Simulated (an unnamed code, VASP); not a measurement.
# Cross-check of SnSe2 between VASP and the unnamed code

Wanted: the spread between two codes on one cell, functional and k mesh. The cell is taken from a series of runs on this material, whose earlier steps may have relaxed, scaled, displaced or heated it; both programs get it as it stands.

Program: the unnamed code. Level of theory: plane waves, with VASP 6.6.1 beside it; dielectric response at PBE. Results are calculated unless marked as measured.

In doubt: the program warns that the response may not be converged on this k-mesh (step 3), which bears on dielectric and field responses.

## (1) The structure

It takes space group P-3m1 (No. 164, trigonal). The conventional cell has a = 3.811 Å, b = 3.811 Å, c = 6.136 Å, α = 90.00°, β = 90.00°, γ = 120.00°. Sn has 6 Se at 2.72 Å nearest. Nearest to Se lie 3 Sn at 2.72 Å. Farther neighbours and most contacts between anions are not listed.

Coordinates:

```xyz
3
Lattice="3.8110 0.0000 0.0000 -1.9055 3.3004 0.0000 0.0000 0.0000 6.1360" Properties=species:S:1:pos:R:3 pbc="T T T"
Sn    0.0000    0.0000    0.0000
Se    0.0000    2.2003    1.6042
Se    1.9055    1.1001    4.5318
```

## (2) VASP: dielectric response, PBE

The response to a field tests empty states and converges slowly with the mesh.

Lines of VASP's logs that name or quote its potential files are left out.

Contents of INCAR:

```
SYSTEM = SnSe2
PREC = Accurate
ENCUT = 400
EDIFF = 1E-08
NELM = 120
ISMEAR = 0
SIGMA = 0.01
LREAL = .FALSE.
ALGO = Normal
GGA = PE
NBANDS = 19
LORBIT = 11
LWAVE = .FALSE.
LCHARG = .FALSE.
ISIF = 2
LEPSILON = .TRUE.
LASPH = .TRUE.
GGA_COMPAT = .FALSE.
EFERMI = MIDGAP
KPAR = 2
```

Contents of POSCAR:

```
SnSe2
1.0
    3.8110000000      0.0000000000      0.0000000000
   -1.9055000000      3.3004228138      0.0000000000
    0.0000000000      0.0000000000      6.1360000000
Sn Se
1 2
Direct
    0.0000000000      0.0000000000      0.0000000000
    0.3333333333      0.6666666667      0.2614399677
    0.6666666667      0.3333333333      0.7385600323
```

Contents of KPOINTS:

```
Automatic mesh
0
Gamma
6 6 4
0 0 0
```

PAW data sets: Sn_d and Se (PBE family, release 64).

Launch:

```sh
> mpirun -np 2 vasp_std
```

Numbers of over 12 decimals in the logs are rounded to 6 here.

The log of the run:

```text
[banner, memory and clock lines left out]
running    2 mpi-ranks, on    1 nodes
 distrk:  each k-point on    1 cores,    2 groups
 distr:  one band on    1 cores,    1 groups

 POSCAR found type information on POSCAR SnSe
 POSCAR found :  2 types and       3 ions
 LDA part: xc-table for (Slater+PW92), standard interpolation
 POSCAR, INCAR and KPOINTS ok, starting setup
 FFT: planning ... GRIDC
 FFT: planning ... GRID_SOFT
 FFT: planning ... GRID
 WAVECAR not read
 entering main loop
       N       E                     dE             d eps       ncg     rms          rms(c)
DAV:   1     0.181274892944E+03    0.18127E+03   -0.10858E+04   940   0.130E+03
DAV:   2     0.789077860909E+01   -0.17338E+03   -0.16834E+03  1008   0.338E+02
DAV:   3    -0.113967986204E+02   -0.19288E+02   -0.18697E+02  1112   0.107E+02
DAV:   4    -0.120342095637E+02   -0.63741E+00   -0.63602E+00  1064   0.207E+01
DAV:   5    -0.120499755383E+02   -0.15766E-01   -0.15765E-01  1253   0.332E+00    0.495E+00
DAV:   6    -0.118120926377E+02    0.23788E+00   -0.52970E-01  1351   0.761E+00    0.319E+00
DAV:   7    -0.117963545521E+02    0.15738E-01   -0.14819E-01  1045   0.245E+00    0.103E+00
DAV:   8    -0.117965356874E+02   -0.18114E-03   -0.11427E-02  1116   0.995E-01    0.275E-01
DAV:   9    -0.117970157475E+02   -0.48006E-03   -0.15335E-03  1015   0.286E-01    0.829E-02
DAV:  10    -0.117970226136E+02   -0.68661E-05   -0.12138E-04  1182   0.756E-02    0.332E-02
DAV:  11    -0.117970515694E+02   -0.28956E-04   -0.46926E-05   951   0.386E-02    0.884E-03
DAV:  12    -0.117970514839E+02    0.85416E-07   -0.22468E-06  1233   0.117E-02    0.635E-03
DAV:  13    -0.117970519984E+02   -0.51444E-06   -0.20814E-06   954   0.803E-03    0.253E-03
DAV:  14    -0.117970520823E+02   -0.83920E-07   -0.43400E-08  1115   0.130E-03    0.132E-03
DAV:  15    -0.117970521372E+02   -0.54852E-07   -0.19452E-08   790   0.911E-04    0.390E-04
DAV:  16    -0.117970521713E+02   -0.34108E-07   -0.24154E-09   628   0.302E-04    0.821E-05
DAV:  17    -0.117970521704E+02    0.83674E-09   -0.26847E-10   510   0.139E-04
   1 F= -.11797052E+02 E0= -.11797052E+02  d E =0.000000E+00
 Linear response reoptimize wavefunctions to high precision
DAV:   1    -0.117970521679E+02    0.25302E-08   -0.63583E-11   516   0.666E-05
DAV:   2    -0.117970521679E+02   -0.10004E-10   -0.14446E-11   492   0.353E-05
 Linear response G [H, r] |phi>, progress :
  Direction:   1
       N       E                     dE             d eps       ncg     rms
RMM:   1    -0.512770380859E+02   -0.51277E+02    0.10972E+03  1138   0.304E+02
RMM:   2    -0.884326238389E+02   -0.37156E+02   -0.52964E+01  1808   0.435E+01
RMM:   3    -0.886082438243E+02   -0.17562E+00   -0.14337E+00  1805   0.981E+00
RMM:   4    -0.886202421349E+02   -0.11998E-01   -0.58444E-02  1957   0.279E+00
RMM:   5    -0.886341247675E+02   -0.13883E-01   -0.26490E-02  1983   0.976E-01
RMM:   6    -0.886349531537E+02   -0.82839E-03   -0.71456E-03  2025   0.353E-01
RMM:   7    -0.886350234867E+02   -0.70333E-04   -0.78561E-04  2010   0.119E-01
RMM:   8    -0.886350490552E+02   -0.25569E-04   -0.15516E-04  2059   0.473E-02
RMM:   9    -0.886350554864E+02   -0.64312E-05    0.23660E-05  2025   0.174E-02
RMM:  10    -0.886350392762E+02    0.16210E-04   -0.11311E-03  1945   0.685E-03
RMM:  11    -0.886350410676E+02   -0.17913E-05    0.16827E-04  1762   0.261E-03
RMM:  12    -0.886350405486E+02    0.51900E-06    0.68627E-05  1412   0.124E-03
RMM:  13    -0.886350410237E+02   -0.47516E-06    0.13086E-05  1164   0.780E-04
RMM:  14    -0.886350407503E+02    0.27339E-06   -0.15716E-05  1027   0.568E-04
RMM:  15    -0.886350407400E+02    0.10342E-07   -0.23400E-05   941   0.483E-04
RMM:  16    -0.886350409288E+02   -0.18881E-06   -0.13943E-05   881   0.443E-04
RMM:  17    -0.886350409355E+02   -0.67108E-08   -0.14332E-05   847   0.421E-04
RMM:  18    -0.886350409325E+02    0.30113E-08   -0.48448E-06   825   0.410E-04
RMM:  19    -0.886350409260E+02    0.65246E-08   -0.14587E-05   813   0.398E-04
RMM:  20    -0.886350409301E+02   -0.41733E-08    0.14206E-06   806   0.396E-04
 Linear response G [H, r] |phi>, progress :
  Direction:   2
       N       E                     dE             d eps       ncg     rms
RMM:   1    -0.580769240169E+02   -0.58077E+02    0.10312E+03  1144   0.302E+02
RMM:   2    -0.938397229982E+02   -0.35763E+02   -0.50875E+01  1779   0.431E+01
RMM:   3    -0.940382291380E+02   -0.19851E+00   -0.12538E+00  1795   0.100E+01
RMM:   4    -0.940944059438E+02   -0.56177E-01   -0.16353E-01  1955   0.269E+00
RMM:   5    -0.940964811699E+02   -0.20752E-02   -0.16033E-02  1974   0.980E-01
RMM:   6    -0.940982186784E+02   -0.17375E-02   -0.70736E-03  2026   0.340E-01
RMM:   7    -0.940982578194E+02   -0.39141E-04   -0.10481E-03  2009   0.130E-01
RMM:   8    -0.940982640592E+02   -0.62398E-05    0.86114E-05  2049   0.488E-02
RMM:   9    -0.940982709690E+02   -0.69097E-05    0.48876E-04  2022   0.179E-02
[...]
RMM:  17    -0.897263057805E+02   -0.23939E-07   -0.10195E-07   905   0.398E-04
RMM:  18    -0.897263057593E+02    0.21213E-07   -0.24343E-05   867   0.383E-04
RMM:  19    -0.897263057784E+02   -0.19164E-07    0.13458E-05   855   0.381E-04
 Linear response to external field (no local field effect), progress :
  Direction:   1
[...]
Direction:   3
       N       E                     dE             d eps       ncg     rms          rms(c)
RMM:   1    -0.129993190051E+01   -0.12999E+01   -0.23755E+00  1288   0.920E+00
RMM:   2    -0.285215300685E+01   -0.15522E+01   -0.19406E-01  1751   0.223E+00
RMM:   3    -0.286869148859E+01   -0.16538E-01   -0.10739E-02  1772   0.448E-01
RMM:   4    -0.286901461472E+01   -0.32313E-03   -0.51481E-04  1780   0.111E-01
RMM:   5    -0.286903087082E+01   -0.16256E-04   -0.54078E-05  1883   0.327E-02
RMM:   6    -0.286903150620E+01   -0.63538E-06   -0.37382E-06  1854   0.879E-03
RMM:   7    -0.286903158028E+01   -0.74083E-07    0.81538E-07  1817   0.283E-03
RMM:   8    -0.286903157937E+01    0.90836E-09    0.11526E-05  1661   0.105E-03
RMM:   9    -0.286903158121E+01   -0.18394E-08   -0.73415E-06  1377   0.412E-04
RMM:  10    -0.286903156658E+01    0.14630E-07    0.14794E-06  1021   0.214E-04
RMM:  11    -0.286903156763E+01   -0.10497E-08   -0.35980E-07   841   0.135E-04
RMM:  12    -0.286903156739E+01    0.23768E-09   -0.34665E-07   692   0.101E-04
RMM:  13    -0.286903156750E+01   -0.10342E-09   -0.11015E-07   604   0.754E-05
RMM:  14    -0.286903156758E+01   -0.80429E-10   -0.42708E-07   529   0.644E-05
RMM:  15    -0.286903156732E+01    0.26297E-09   -0.13305E-07   463   0.573E-05
RMM:  16    -0.286903156722E+01    0.92239E-10   -0.16826E-07   416   0.533E-05
RMM:  17    -0.286903156731E+01   -0.85530E-10   -0.14823E-07   379   0.510E-05
RMM:  18    -0.286903156726E+01    0.49446E-10   -0.34730E-08   359   0.497E-05
 change of polarisation eV/A/(eV/A) component  3 :    -0.342    -0.485     5.738
 dielectric tensor                  component  3 :    -0.802    -1.136    14.454
 Linear response to external field, progress :
  Direction:   1
       N       E                     dE             d eps       ncg     rms          rms(c)
RMM:   1    -0.126962652894E+01   -0.12696E+01   -0.82315E-01  2522   0.997E+00
RMM:   2    -0.313965394481E+01   -0.18700E+01   -0.19614E-01  3410   0.230E+00    0.246E+00
RMM:   3    -0.307321637305E+01    0.66438E-01   -0.11410E-01  3186   0.175E+00    0.135E+00
RMM:   4    -0.317442779736E+01   -0.10121E+00   -0.97137E-02  3292   0.164E+00    0.353E-01
RMM:   5    -0.322698906353E+01   -0.52561E-01   -0.41711E-03  3364   0.440E-01    0.478E-02
RMM:   6    -0.322610685294E+01    0.88221E-03   -0.24444E-04  3621   0.121E-01    0.307E-02
RMM:   7    -0.322947043803E+01   -0.33636E-02   -0.53403E-05  3393   0.458E-02    0.381E-03
RMM:   8    -0.322998098580E+01   -0.51055E-03    0.30107E-07  3710   0.137E-02    0.223E-03
RMM:   9    -0.322999301393E+01   -0.12028E-04    0.77425E-07  3500   0.477E-03    0.379E-04
RMM:  10    -0.322997153292E+01    0.21481E-04    0.14271E-06  3622   0.167E-03    0.152E-04
RMM:  11    -0.322997476183E+01   -0.32289E-05    0.13741E-06  3595   0.643E-04    0.424E-05
RMM:  12    -0.322997469649E+01    0.65344E-07   -0.33068E-08  3154   0.215E-04    0.247E-05
RMM:  13    -0.322997405713E+01    0.63936E-06   -0.11920E-08  1824   0.883E-05    0.105E-05
RMM:  14    -0.322997380341E+01    0.25371E-06    0.12050E-07  1295   0.651E-05    0.187E-06
 change of polarisation eV/A/(eV/A) component  1 :     6.033    -1.634     0.062
 dielectric tensor                  component  1 :    15.146    -3.832     0.145
 Linear response to external field, progress :
  Direction:   2
       N       E                     dE             d eps       ncg     rms          rms(c)
RMM:   1    -0.127831763459E+01   -0.12783E+01   -0.91006E-01  2461   0.986E+00
RMM:   2    -0.314006055985E+01   -0.18617E+01   -0.20110E-01  3443   0.228E+00    0.246E+00
RMM:   3    -0.307331022344E+01    0.66750E-01   -0.11466E-01  3194   0.175E+00    0.135E+00
RMM:   4    -0.317493587650E+01   -0.10163E+00   -0.98793E-02  3305   0.164E+00    0.351E-01
RMM:   5    -0.322676662526E+01   -0.51831E-01   -0.42503E-03  3423   0.445E-01    0.461E-02
RMM:   6    -0.322617200325E+01    0.59462E-03   -0.26560E-04  3640   0.122E-01    0.300E-02
RMM:   7    -0.322939064603E+01   -0.32186E-02   -0.49900E-05  3422   0.453E-02    0.396E-03
RMM:   8    -0.322998525895E+01   -0.59461E-03   -0.50530E-06  3688   0.142E-02    0.207E-03
RMM:   9    -0.322999714106E+01   -0.11882E-04   -0.95305E-07  3557   0.497E-03    0.395E-04
RMM:  10    -0.322997023563E+01    0.26905E-04    0.14307E-06  3697   0.174E-03    0.176E-04
RMM:  11    -0.322997476531E+01   -0.45297E-05    0.16448E-06  3723   0.623E-04    0.749E-05
RMM:  12    -0.322997607192E+01   -0.13066E-05    0.73416E-07  3084   0.248E-04    0.197E-05
RMM:  13    -0.322997526741E+01    0.80452E-06   -0.13291E-07  2298   0.104E-04    0.125E-05
RMM:  14    -0.322997484089E+01    0.42651E-06    0.20444E-07  1325   0.664E-05    0.384E-06
 change of polarisation eV/A/(eV/A) component  2 :    -1.634     6.033     0.000
 dielectric tensor                  component  2 :    -3.832    15.146     0.000
 Linear response to external field, progress :
  Direction:   3
       N       E                     dE             d eps       ncg     rms          rms(c)
RMM:   1    -0.129993190051E+01   -0.12999E+01   -0.23755E+00  1288   0.920E+00
RMM:   2    -0.285215422917E+01   -0.15522E+01   -0.19407E-01  1747   0.223E+00    0.323E+00
RMM:   3    -0.230054251873E+01    0.55161E+00   -0.54999E-01  1692   0.274E+00    0.105E+00
RMM:   4    -0.232753132449E+01   -0.26989E-01   -0.49859E-02  1741   0.927E-01    0.604E-01
RMM:   5    -0.238736465539E+01   -0.59833E-01   -0.17086E-02  1625   0.664E-01    0.118E-01
RMM:   6    -0.239119989343E+01   -0.38352E-02   -0.14500E-03  1826   0.188E-01    0.611E-02
RMM:   7    -0.240003326059E+01   -0.88334E-02   -0.34909E-04  1708   0.987E-02    0.210E-02
RMM:   8    -0.239979628932E+01    0.23697E-03    0.20688E-05  1811   0.249E-02    0.832E-03
RMM:   9    -0.240004249592E+01   -0.24621E-03   -0.66286E-05  1727   0.117E-02    0.158E-03
RMM:  10    -0.240003518890E+01    0.73070E-05   -0.10846E-06  1876   0.369E-03    0.830E-04
RMM:  11    -0.240005089866E+01   -0.15710E-04    0.21154E-05  1680   0.146E-03    0.172E-04
RMM:  12    -0.240004948441E+01    0.14143E-05    0.56372E-06  1894   0.398E-04    0.822E-05
RMM:  13    -0.240005064444E+01   -0.11600E-05    0.46847E-06  1481   0.162E-04    0.201E-05
RMM:  14    -0.240004929969E+01    0.13448E-05    0.76782E-06  1010   0.810E-05    0.655E-06
 change of polarisation eV/A/(eV/A) component  3 :    -0.404    -0.390     4.515
 dielectric tensor                  component  3 :    -0.947    -0.914    11.586
 Born effective charges drift removed
```

Parts of OUTCAR (step 2):

```text
ion  position               nearest neighbor table
   1  0.000  0.000  0.000-   2 2.72   3 2.72   2 2.72   3 2.72   3 2.72   2 2.72
   2  0.333  0.667  0.261-   1 2.72   1 2.72   1 2.72
   3  0.667  0.333  0.739-   1 2.72   1 2.72   1 2.72

  LATTYP: Found a hexagonal cell.
 ALAT       =     3.8110000000
 C/A-ratio  =     1.6100760955

 Subroutine GETGRP returns: Found 12 space group operations
 (whereof 12 operations were pure point group operations)

The static configuration has the point symmetry D_3d.

 Found     24 irreducible k-points:

   k-points           NKPTS =     24   k-points in BZ     NKDIM =     24   number of bands    NBANDS=     19

   dimension x,y,z NGX =    28 NGY =   28 NGZ =   40
   dimension x,y,z NGXF=    56 NGYF=   56 NGZF=   80

   ENCUT  =  400.0 eV  29.40 Ry    5.42 a.u.   6.21  6.21 10.01*2*pi/ulx,y,z

   NELECT =      26.0000    total number of electrons

 k-points in reciprocal lattice and weights: Automatic mesh
   0.00000000  0.00000000  0.00000000       0.007
   0.16666667 -0.00000000  0.00000000       0.042
   0.33333333  0.00000000  0.00000000       0.042
   0.50000000  0.00000000  0.00000000       0.021
   0.16666667  0.16666667  0.00000000       0.042
   0.33333333  0.16666667  0.00000000       0.083
   0.33333333  0.33333333  0.00000000       0.014
   0.00000000  0.00000000  0.25000000       0.014
   0.16666667 -0.00000000  0.25000000       0.042
[...]
0.33333333  0.16666667  0.50000000       0.083
   0.33333333  0.33333333  0.50000000       0.014

 average (electrostatic) potential at core
       1-102.6492       2 -53.3519       3 -53.3519

  Total        1.5059892      1.5059892      0.9599585     -0.0000000      0.0000000      0.0000000
  in kB       31.2635687     31.2635687     19.9282509     -0.0000000      0.0000000      0.0000000
  external PRESSURE =      27.4851295 kB  Pullay stress =       0.0000000 kB

  energy-cutoff  :      400.00
  volume of cell :       77.18
      direct lattice vectors                 reciprocal lattice vectors
     3.811000000  0.000000000  0.000000000     0.262398321  0.151495741  0.000000000
    -1.905500000  3.300422814  0.000000000     0.000000000  0.302991482  0.000000000
     0.000000000  0.000000000  6.136000000     0.000000000  0.000000000  0.162972621

 POSITION                                       TOTAL-FORCE (eV/Angst)
 -----------------------------------------------------------------------------------
      0.00000      0.00000      0.00000         0.000000      0.000000      0.000000
     -0.00000      2.20028      1.60420        -0.000000      0.000000      0.003324
      1.90550      1.10014      4.53180         0.000000      0.000000     -0.003324
 -----------------------------------------------------------------------------------
    total drift:                                0.000000     -0.000000      0.000000

 MACROSCOPIC STATIC DIELECTRIC TENSOR (including local field effects in DFT)
 ------------------------------------------------------
          15.146132     0.000000     0.000000
           0.000000    15.146132     0.000000
           0.000000     0.000000    11.586355
 ------------------------------------------------------

 PIEZOELECTRIC TENSOR (including local field effects)  for field in x, y, z        (C/m^2)
          XX          YY          ZZ          XY          YZ          ZX
  --------------------------------------------------------------------------------
  x     0.00000     0.00000     0.00000     0.00000     0.00000     0.00000
  y     0.00000     0.00000     0.00000     0.00000     0.00000     0.00000
  z     0.00000     0.00000     0.00000     0.00000     0.00000     0.00000

 BORN EFFECTIVE CHARGES (including local field effects) (in |e|, cummulative output)
 ---------------------------------------------------------------------------------
 ion    1
    1     5.30792     0.00000     0.00000
    2     0.00000     5.30792    -0.00000
    3     0.00000     0.00000     2.14350
 ion    2
    1    -2.65396     0.00000     0.00000
    2     0.00000    -2.65396     0.00000
    3     0.00000    -0.00000    -1.07175
 ion    3
    1    -2.65396     0.00000     0.00000
    2     0.00000    -2.65396     0.00000
    3     0.00000    -0.00000    -1.07175
```

The dielectric response converges more slowly with the mesh than energies do, so tensor and charges may still move on a finer one.

## Rerun: too coarse a k mesh for the dielectric tensor

The dielectric tensor of VASP's dielectric run in step 2 comes from a 6×6×4 mesh. It converges far more slowly with the k mesh than the energy does, because the transitions with the least energy weigh most and often lie in a small part of the zone. Only denser meshes can show how much.

The rerun has a denser mesh.

KPOINTS:

```
Automatic mesh
0
Gamma
24 24 16
0 0 0
```

VASP rounds the bands to 24 for these ranks. The runs side by side:

| run | k mesh | ε∞ xx | ε∞ zz | Born charge xx of the first Sn (e) | Born charge zz of the first Sn (e) |
| --- | --- | --- | --- | --- | --- |
| first run | 6×6×4 | 15.146 | 11.586 | 5.308 | 2.143 |
| the same again | 6×6×4 | 15.146 | 11.586 | 5.308 | 2.143 |
| test | 9×9×6 | 13.084 | 11.317 | 5.147 | 2.231 |
| test | 12×12×8 | 12.683 | 11.037 | 5.123 | 2.240 |
| test | 18×18×12 | 12.522 | 10.995 | 5.118 | 2.244 |
| rerun | 24×24×16 | 12.508 | 10.988 | 5.117 | 2.244 |

The last two rows agree within 0.015 in ε∞ and 0.001 e, so these results are converged in this setting to about that. The first run was on 2 MPI ranks of Intel Xeon 6975P-C (Granite Rapids), shared host. The new runs used another build of VASP 6.6.1, on 16 MPI ranks of AMD EPYC (Zen 4) in a virtual machine, shared host.

ε∞ xx goes from 15.146 to 12.508 (-17.4 %), ε∞ zz goes from 11.586 to 10.988 (-5.2 %) and the Born charge xx of the first Sn goes from 5.308 to 5.117 e (-3.6 %). The new values replace the first ones. The other numbers above are still those of the first settings.

(Part 1 of 2 ends here.)

[Lines on the potential files, build, host, timing and source positions are cut from VASP's logs without a mark.]

[Logs are printed without paths, hosts, clocks, repeated set-up lines and the standing remarks that a program may print on its own settings, such as how far it seeks lower states.]

[Hosts, paths, dates, database ids (printed as entryN), source tags and the programs' standing remarks are cut or masked in the printed files.]
